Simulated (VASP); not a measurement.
Si5Ge:

```
CELL_PARAMETERS angstrom
2.82119 0.00000 0.00000
0.00000 3.98976 0.00000
0.00000 0.00000 8.46356
ATOMIC_POSITIONS crystal
Si 0.00000 0.00000 0.83333
Si 0.50000 0.50000 0.00000
Si 0.00000 0.00000 0.16667
Si 0.50000 0.50000 0.33333
Si 0.50000 0.50000 0.66667
Ge 0.00000 0.00000 0.50000
```

* Program: VASP 6.6.1
* Task: relaxation of cell and atoms
* Functional: PBE
* Potentials or basis: VASP PAW PBE potentials, release 64 (Si, Ge_d)
* Cutoff: 600 eV
* k mesh: 6 × 4 × 2
* Occupations: gaussian, width 0.1 eV
* Spin: no spin polarisation

At the start: pressure -2.3 GPa; volume 15.88 Å³/atom.

Problem. How do energy, volume and symmetry change on relaxing?

Solution. Over 20 steps the energy falls by 92.6 meV/atom and the volume is 15.51 Å³/atom (-2.3 %); space group Pmmm (No. 47, to 0.05 Å).

The path:
| step | energy change (eV) | largest force (eV/Å) | pressure (GPa) | volume (Å³) |
| --- | --- | --- | --- | --- |
| 1 | 0.0000 | 0.5314 | -2.33 | 95.26 |
| 2 | -0.3114 | 0.5862 | 0.37 | 91.99 |
| 3 | -0.3209 | 0.5785 | 1.19 | 91.46 |
| 4 | -0.3213 | 0.5786 | 1.32 | 91.32 |
| 5 | -0.3647 | 0.4925 | -0.12 | 92.69 |
| 6 | -0.3995 | 0.4152 | -3.33 | 96.09 |
| 7 | -0.4206 | 0.3906 | -3.19 | 95.94 |
| 8 | -0.4789 | 0.3225 | -2.70 | 95.46 |
| 9 | -0.5439 | 0.0739 | -1.43 | 94.51 |
| 10 | -0.5448 | 0.0860 | -1.09 | 94.37 |
| 11 | -0.5448 | 0.0717 | -1.22 | 94.40 |
| 12 | -0.5503 | 0.0659 | -0.63 | 93.67 |
| 13 | -0.5524 | 0.0730 | 0.33 | 92.54 |
| 14 | -0.5527 | 0.0711 | 0.17 | 92.77 |
| 15 | -0.5538 | 0.0705 | 0.18 | 92.77 |
| 16 | -0.5545 | 0.0705 | 0.20 | 92.76 |
| 17 | -0.5546 | 0.0703 | 0.19 | 92.76 |
| 18 | -0.5551 | 0.0568 | 0.03 | 92.95 |
| 19 | -0.5553 | 0.0404 | -0.17 | 93.17 |
| 20 | -0.5557 | 0.0197 | -0.05 | 93.08 |

Final structure:
```xyz
6
Lattice="2.8412 0.0000 0.0000 0.0000 3.6838 0.0000 0.0000 0.0000 8.8931" Properties=species:S:1:pos:R:3 pbc="T T T"
Si    0.0000    3.6838    7.5647
Si    1.4206    1.8419    0.0000
Si    0.0000    0.0000    1.3284
Si    1.4206    1.8419    2.6641
Si    1.4206    1.8419    6.2289
Ge    0.0000    3.6838    4.4465
```

Caveat: the k points lie up to 0.43 Å⁻¹ apart in the final cell.

Timing: the PBE cell relaxation behind this (6 atoms in its input) took 6.8 min on one MPI rank of Intel Xeon 6975P-C. The command was `mpirun -np 1 vasp_std > vasp.out`. The host was shared, so the time is rough.

A closer look at the VASP input:

The output of the VASP run above holds a warning:

```
Your highest band is occupied at some k-points! Unless you are
performing a calculation for an insulator or semiconductor, without
unoccupied bands, you have included TOO FEW BANDS!! Please increase
the parameter NBANDS in file INCAR to ensure that the highest band
is unoccupied at all k-points. It is always recommended to include
a few unoccupied bands to accelerate the convergence of
molecular-dynamics runs (even for insulators or semiconductors),
since the presence of unoccupied bands improves wavefunction
prediction and helps to suppress 'band-crossings'.
```

With 21 bands the highest one wasn't always empty. A run without an empty band can't tell whether further states should be occupied, and if they should, its results are off.

So the calculation was run again with this line in the INCAR, all else as before:

```
NBANDS = 30
```

The warning no longer appears.

|  | first run | second run |
| --- | --- | --- |
| relaxed volume per atom (Å³) | 15.51 | 15.51 |
| relaxed length of the first cell vector (Å) | 2.841 | 2.838 |
| relaxed length of the second cell vector (Å) | 3.684 | 3.686 |
| relaxed length of the third cell vector (Å) | 8.893 | 8.898 |

Here the values hardly move, which could only be known by checking.

Both runs used VASP 6.6.1, the later one in a build with local bug fixes. The second took 9.3 min on one core of an Intel Xeon Platinum 8259CL, on a shared host.
